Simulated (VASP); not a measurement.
Crystal: MgCdO.

```
Mg Cd O
1.0
     3.16685    0.00000    0.00000
     0.00000    3.16685    0.00000
     0.00000    0.00000    4.44847
Mg Cd O
1 1 1
Direct
  0.50000 0.50000 0.50000
  0.00000 0.00000 0.00000
  0.50000 0.50000 0.00000
```

Base run:

| Quantity | Value |
| --- | --- |
| Program | VASP 6.6.1 |
| Functional | PBE |
| Potentials or basis | VASP PAW PBE potentials, release 64 (Mg_sv, Cd_sv_GW, O) |
| Cutoff | 600 eV |
| k mesh | 6 × 6 × 4 |
| Occupations | gaussian, width 0.1 eV |
| Spin | no spin polarisation |

Its results: band gap on the k mesh zero (band 18 reaches 7.19 eV, above the bottom of band 19 at 4.04 eV); pressure 11.4 GPa.

The run is repeated on the same cell with these changes: potentials or basis from VASP PAW PBE potentials, release 64 (Mg_sv, Cd_sv_GW, O) to VASP PAW PBE potentials, release 64 (Mg, Cd, O); cutoff from 600 eV to 520 eV; further incar settings from ALGO = Normal; EDIFF = 1e-06; NBANDS = 25 to ALGO = Normal; EDIFF = 1e-06; NBANDS = 17; valence electrons from 36 to 20. What comes out?

Band gap on the k mesh zero (band 10 reaches 5.58 eV, above the bottom of band 11 at 2.45 eV); pressure 12.7 GPa.

Caveats: the cutoff is under 1.25 times the usual one of these potentials, so pressure, stress and relaxed cells hold a basis-set (Pulay) error (some runs).

A closer look at the VASP input:

There is a fault in the input of one of the VASP runs behind these results (MgCdO, PBE, 6×6×4 mesh, Mg_sv Cd_sv_GW). ENCUT = 600 eV leaves little margin over the default cutoff (ENMAX) of the Mg_sv potential. An incomplete basis shows most in the stress, where it acts as a false pressure (Pulay stress), and so also in a relaxed cell. The usual choice for stresses is about 1.3 times the largest ENMAX.

The run was repeated with this line in the INCAR, and nothing else changed:

```
ENCUT = 650
```

|  | first run | second run |
| --- | --- | --- |
| pressure (GPa) | 11.41 | 11.57 |

Here the values hardly move, which could only be known by checking.

Both runs used VASP 6.6.1, the later one in a build with local bug fixes that don't change this comparison. The second took 40 s on one core of an Intel Xeon Platinum 8375C, on a shared host.

The runs were started with `mpirun -np 1 vasp_std > vasp.out`.
